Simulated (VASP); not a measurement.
# Ir (P6_3/mmc) in VASP: further runs

Runs on Ir. Level: RPBE. Tasks: single point, relaxation of cell and atoms.

Program: VASP 6.6.1. These are calculated values, not measurements. Logs are shortened: lines on timing, memory, paths and dates and some standing lists are left out, and cuts for length are marked.

## (1) The cell of the first run

It takes space group P6_3/mmc (No. 194, hexagonal). Conventional cell: a = 2.750 Å, b = 2.750 Å, c = 8.985 Å, α = 90.00°, β = 90.00°, γ = 120.00°. Within 3.6 Å of Ir (site symmetry -3m) lie 12 Ir at 2.75 Å. Ir (site symmetry -6m2) has 12 Ir at 2.75 Å within 3.6 Å.

This isn't the form of Ir at room conditions, which is fcc.

## (2) Single point, RPBE

File INCAR:

```
SYSTEM = Ir
ALGO = Normal
EDIFF = 1E-6
ENCUT = 520
GGA = RP
ISIF = 2
ISMEAR = -1
LASPH = .True.
LCHARG = .True.
LELF = .True.
LREAL = .False.
LVHAR = .True.
LWAVE = .False.
NBANDS = 26
NELM = 60
PREC = Accurate
SIGMA = 0.1
```

File KPOINTS:

```
k-points
0
Gamma
  17 17 5
  0 0 0
```

File POSCAR:

```
Ir
1.0
    2.7504968556      0.0000000000      0.0000000000
   -1.3752484278      2.3820001499      0.0000000000
    0.0000000000      0.0000000000      8.9853741662
Ir
4
Direct
    1.0000000000      1.0000000000      1.0000000000
    1.0000000000      1.0000000000      0.5000000000
    0.3333333333      0.6666666667      0.2500000000
    0.6666666667      0.3333333333      0.7500000000
```

Potentials or basis: VASP PAW PBE potentials, release 64 (Ir).

On the command line:

```sh
> cat potpaw_PBE.64/Ir/POTCAR > POTCAR
> mpirun -np 1 vasp_std > vasp.out
```

OUTCAR:

```text
SYSTEM = Ir
   EDIFF = 1E-6
   ENCUT = 520
   GGA = RP
   ISIF = 2
   ISMEAR = -1
   LASPH = .True.
   LREAL = .False.
   NELM = 60
   PREC = Accurate

 ion  position               nearest neighbor table
   1  0.000  0.000  0.000-   3 2.75   4 2.75   3 2.75   4 2.75   4 2.75   3 2.75
   2  0.000  0.000  0.500-   3 2.75   4 2.75   3 2.75   4 2.75   4 2.75   3 2.75
   3  0.333  0.667  0.250-   1 2.75   2 2.75   1 2.75   2 2.75   1 2.75   2 2.75
   4  0.667  0.333  0.750-   1 2.75   2 2.75   1 2.75   2 2.75   1 2.75   2 2.75

  LATTYP: Found a hexagonal cell.
 ALAT       =     2.7504968556
 C/A-ratio  =     3.2668185560

  Lattice vectors:

 A1 = (   2.7504968556,   0.0000000000,   0.0000000000)
 A2 = (  -1.3752484278,   2.3820001499,   0.0000000000)
 A3 = (   0.0000000000,   0.0000000000,   8.9853741662)

Analysis of symmetry for initial positions (statically):
=====================================================================
 Subroutine PRICEL returns:
 Original cell was already a primitive cell.

 Routine SETGRP: Setting up the symmetry group for a
 hexagonal supercell.

 Subroutine GETGRP returns: Found 24 space group operations
 (whereof 12 operations were pure point group operations)
 out of a pool of 24 trial point group operations.

The static configuration has the point symmetry D_3d.
 The point group associated with its full space group is D_6h.

Analysis of symmetry for dynamics (positions and initial velocities):
=====================================================================
 Subroutine PRICEL returns:
 Original cell was already a primitive cell.

 Routine SETGRP: Setting up the symmetry group for a
 hexagonal supercell.

 Subroutine GETGRP returns: Found 24 space group operations
 (whereof 12 operations were pure point group operations)
 out of a pool of 24 trial point group operations.

The dynamic configuration has the point symmetry D_3d.
 The point group associated with its full space group is D_6h.

 Subroutine INISYM returns: Found 24 space group operations
 (whereof 12 operations are pure point group operations),
 and found     1 'primitive' translations

----------------------------------------------------------------------------------------

                                     Primitive cell

  volume of cell :      58.8693

  direct lattice vectors                    reciprocal lattice vectors
     2.750496856  0.000000000  0.000000000     0.363570676  0.209907627  0.000000000
    -1.375248428  2.382000150  0.000000000     0.000000000  0.419815255  0.000000000
     0.000000000  0.000000000  8.985374166     0.000000000  0.000000000  0.111291971

  length of vectors
     2.750496856  2.750496856  8.985374166     0.419815255  0.419815255  0.111291971

  position of ions in fractional coordinates (direct lattice)
     0.000000000  0.000000000  0.000000000
     0.000000000  0.000000000  0.500000000
     0.333333333  0.666666667  0.250000000
     0.666666667  0.333333333  0.750000000

  ion indices of the primitive-cell ions
   primitive index   ion index
                 1           1
                 2           2
                 3           3
                 4           4

----------------------------------------------------------------------------------------

 KPOINTS: k-points

Automatic generation of k-mesh.
 Grid dimensions read from file:
 generate k-points for:   17   17    5

 Generating k-lattice:

  Cartesian coordinates                     Fractional coordinates (reciprocal lattice)
     0.021386510  0.012347507  0.000000000     0.058823529  0.000000000  0.000000000
     0.000000000  0.024695015  0.000000000     0.000000000  0.058823529  0.000000000
     0.000000000  0.000000000  0.022258394     0.000000000  0.000000000  0.200000000

  Length of vectors
     0.024695015  0.024695015  0.022258394

  Shift w.r.t. Gamma in fractional coordinates (k-lattice)
     0.000000000  0.000000000  0.000000000

 Subroutine IBZKPT returns following result:
 ===========================================

 Found     99 irreducible k-points:

 Following reciprocal coordinates:
            Coordinates               Weight
  0.000000  0.000000  0.000000      1.000000
  0.058824 -0.000000  0.000000      6.000000
  0.117647  0.000000  0.000000      6.000000
  0.176471  0.000000  0.000000      6.000000
  0.235294  0.000000  0.000000      6.000000
  0.294118  0.000000  0.000000      6.000000
[... 16 lines left out ...]
  0.411765  0.117647  0.000000     12.000000
  0.176471  0.176471  0.000000      6.000000
 [... further k-points ...]
   k-points           NKPTS =     99   k-points in BZ     NKDIM =     99   number of bands    NBANDS=     26
   number of dos      NEDOS =    301   number of ions     NIONS =      4
   total plane-waves  NPLWV =  28000
   dimension x,y,z NGX =    20 NGY =   20 NGZ =   70
   dimension x,y,z NGXF=    40 NGYF=   40 NGZF=  140
   ions per type =               4
   NGX,Y,Z   is equivalent  to a cutoff of  12.09, 12.09, 12.95 a.u.
   NGXF,Y,Z  is equivalent  to a cutoff of  24.18, 24.18, 25.90 a.u.
 SYSTEM =  Ir
   PREC   = accura    normal or accurate (medium, high low for compatibility)
   ISTART =      0    job   : 0-new  1-cont  2-samecut
   ICHARG =      2    charge: 1-file 2-atom 10-const
   ISPIN  =      1    spin polarized calculation?
   LNONCOLLINEAR =      F non collinear calculations
   LSORBIT =      F    spin-orbit coupling
   LASPH  =      T    aspherical Exc in radial PAW
   ENCUT  =  520.0 eV  38.22 Ry    6.18 a.u.   5.11  5.11 16.71*2*pi/ulx,y,z
   NELM   =     60;   NELMIN=  2; NELMDL= -5     # of ELM steps
   EDIFF  = 0.1E-05   stopping-criterion for ELM
   LREAL  =      F    real-space projection
   EDIFFG = 0.1E-04   stopping-criterion for IOM
   NSW    =      0    number of steps for IOM
   IBRION =     -1    ionic relax: 0-MD 1-quasi-New 2-CG
   NFREE  =      0    steps in history (QN), initial steepest desc. (CG)
   ISIF   =      2    stress and relaxation
   ISYM   =      2    0-nonsym 1-usesym 2-fastsym
   POTIM  = 0.5000    time-step for ionic-motion
   TEBEG  =    0.0;   TEEND  =   0.0 temperature during run
   PSTRESS=    0.0 pullay stress
   NELECT =      36.0000    total number of electrons
   NUPDOWN=      -1.0000    fix difference up-down
   EMIN   =  10.00;   EMAX   =-10.00  energy-range for DOS
   EFERMI =   0.00;   METHOD = LEGACY
   ISMEAR =    -1;   SIGMA  =   0.10  broadening in eV -4-tet -1-fermi 0-gaus
   EFERMI_NEDOS =   21; number of points for ismear=-14 and -15
   IALGO  =     38    algorithm
   IMIX   =      4    mixing-type and parameters
     AMIX     =   0.40;   BMIX     =  1.00
     AMIX_MAG =   1.60;   BMIX_MAG =  1.00
  volume/ion in A,a.u.               =      14.72        99.32
  Fermi-wavevector in a.u.,A,eV,Ry     =   1.389566  2.625900 26.271417  1.930895
  Thomas-Fermi vector in A             =   2.513585
   LORBIT       =      0    0 simple, 1 ext, 2 COOP (PROOUT), +10 PAW based schemes
   GGA     = RP    functional components
   LHFCALC =     F    Hartree Fock is set to
   AEXX    =    0.0000 exact exchange contribution
   IVDW    =     0    specifies the selected vdW correction
   LEPSILON=     F    determine dielectric tensor
   LRPA    =     F    only Hartree local field effects (RPA)
 non-spin polarized calculation
  energy-cutoff  :      520.00
  volume of cell :       58.87
 maximum number of plane-waves:      1605
   NGX = 11   NGY = 11   NGZ = 33

 number of electron      36.0000001 magnetization

 Free energy of the ion-electron system (eV)
  ---------------------------------------------------
  ext. energy  EPLUGINS =         0.00000000
  ---------------------------------------------------
  free energy    TOTEN  =       -32.69419194 eV

  energy without entropy =      -32.55182816  energy(sigma->0) =      -32.62301005

 E-fermi :   9.8209     XC(G=0): -13.7131

 val. band max:        9.8145027149   @ k =   0.3529   0.2941   0.2000
 cond. band min:       9.8229608350   @ k =   0.2941   0.1176   0.0000
 fundamental gap:      0.0084581201
 Fermi energy:         9.8208784773

 k-point     1 :       0.0000    0.0000    0.0000
  band No.  band energies     occupation
      1      -0.8666      2.00000
      2       1.2686      2.00000
      3       1.2849      2.00000
      4       2.1326      2.00000
      5       5.6720      2.00000
      6       5.7060      2.00000
[... 18 lines left out ...]
     25      16.6276      0.00000
     26      22.7617      0.00000

 k-point     2 :       0.0588   -0.0000    0.0000
  band No.  band energies     occupation
      1      -0.7352      2.00000
      2       1.3933      2.00000
      3       1.4096      2.00000
      4       2.2529      2.00000
      5       5.4997      2.00000
      6       5.6207      2.00000
[... 18 lines left out ...]
     25      16.5882      0.00000
     26      22.9441      0.00000

 k-point     3 :       0.1176    0.0000    0.0000
  band No.  band energies     occupation
      1      -0.3522      2.00000
      2       1.7428      2.00000
      3       1.7590      2.00000
      4       2.5901      2.00000
      5       5.1438      2.00000
      6       5.3996      2.00000
[... 18 lines left out ...]
     25      16.4766      0.00000
     26      23.3897      0.00000

 k-point     4 :       0.1765    0.0000    0.0000
  band No.  band energies     occupation
      1       0.2450      2.00000
      2       2.2238      2.00000
      3       2.2406      2.00000
      4       3.0560      2.00000
      5       4.7846      2.00000
      6       5.1112      2.00000
[... 18 lines left out ...]
     25      16.3195      0.00000
     26      23.6896      0.00000

 k-point     5 :       0.2353    0.0000    0.0000
  band No.  band energies     occupation
      1       0.9799      2.00000
      2       2.6329      2.00000
      3       2.6460      2.00000
      4       3.4317      2.00000
      5       4.5455      2.00000
      6       4.7929      2.00000
[... 18 lines left out ...]
     25      16.1743      0.00000
     26      22.7405      0.00000

 k-point     6 :       0.2941    0.0000    0.0000
  band No.  band energies     occupation
      1       1.7009      2.00000
      2       2.7499      2.00000
      3       2.8051      2.00000
      4       3.4547      2.00000
      5       4.3804      2.00000
      6       4.4534      2.00000
[... 427 lines left out ...]
 k-point    21 :       0.2941    0.1176    0.0000
  band No.  band energies     occupation
      1       2.5089      2.00000
      2       2.8954      2.00000
      3       3.2560      2.00000
      4       3.5889      2.00000
      5       4.3542      2.00000
      6       4.4144      2.00000
[... 18 lines left out ...]
     25      18.0743      0.00000
     26      18.4851      0.00000

 k-point    22 :       0.3529    0.1176    0.0000
  band No.  band energies     occupation
      1       2.5546      2.00000
      2       2.7180      2.00000
      3       3.2337      2.00000
      4       3.7048      2.00000
      5       4.2260      2.00000
      6       4.2878      2.00000
[... 18 lines left out ...]
     25      17.3051      0.00000
     26      18.0246      0.00000

 k-point    23 :       0.4118    0.1176    0.0000
  band No.  band energies     occupation
      1       2.5239      2.00000
      2       2.6084      2.00000
      3       3.1378      2.00000
      4       3.7344      2.00000
      5       4.1103      2.00000
      6       4.4049      2.00000
[... 18 lines left out ...]
     25      17.2384      0.00000
     26      17.3569      0.00000

 k-point    24 :       0.1765    0.1765    0.0000
  band No.  band energies     occupation
      1       2.0746      2.00000
      2       3.1466      2.00000
      3       3.1697      2.00000
      4       4.1378      2.00000
      5       4.4417      2.00000
      6       4.4660      2.00000
[... 18 lines left out ...]
     25      17.0949      0.00000
     26      21.5834      0.00000

 [... further k-points ...]

------------------------ aborting loop because EDIFF is reached ----------------------------------------

  FORCE on cell =-STRESS in cart. coord.  units (eV):
  Direction    XX          YY          ZZ          XY          YZ          ZX
  --------------------------------------------------------------------------------------
  -------------------------------------------------------------------------------------
  Total        0.1401988      0.1401988     -0.0000003      0.0000000      0.0000000      0.0000000
  in kB        3.8156269      3.8156269     -0.0000070      0.0000000      0.0000000      0.0000000
  external PRESSURE =       2.5437489 kB  Pullay stress =       0.0000000 kB

 VOLUME and BASIS-vectors are now :
 -----------------------------------------------------------------------------
  energy-cutoff  :      520.00
  volume of cell :       58.87
      direct lattice vectors                 reciprocal lattice vectors
     2.750496856  0.000000000  0.000000000     0.363570676  0.209907627  0.000000000
    -1.375248428  2.382000150  0.000000000     0.000000000  0.419815255  0.000000000
     0.000000000  0.000000000  8.985374166     0.000000000  0.000000000  0.111291971

 POSITION                                       TOTAL-FORCE (eV/Angst)
 -----------------------------------------------------------------------------------
      0.00000      0.00000      0.00000        -0.000000      0.000000     -0.000000
      0.00000      0.00000      4.49269        -0.000000      0.000000     -0.000000
     -0.00000      1.58800      2.24634         0.000000     -0.000000     -0.000000
      1.37525      0.79400      6.73903        -0.000000      0.000000      0.000000
 -----------------------------------------------------------------------------------
    total drift:                                0.000000     -0.000000      0.000000

  FREE ENERGIE OF THE ION-ELECTRON SYSTEM (eV)
  ---------------------------------------------------
  free  energy   TOTEN  =       -32.6941919401 eV

  energy  without entropy=      -32.5518281623  energy(sigma->0) =      -32.62301005
```

Run time: 2.6 min. Hardware: 1 thread of Intel Xeon 8259CL, shared host; peak memory 0.25 GiB.

Results:

```
Free energy            : -32.6942 eV
Pressure               : 0.3 GPa
Band gap on the k mesh : zero (bands 18 and 19 overlap by 2.23 eV)
```

Caveat: the PAW data sets were made with another functional, which shifts forces and pressure a little; spin-orbit coupling is left out, which moves the levels of the heavy elements.

[end of part 1 of 2]

The «fundamental gap» in VASP's log is the distance between the sampled levels on either side of the Fermi energy, which even a metal has on a finite mesh.
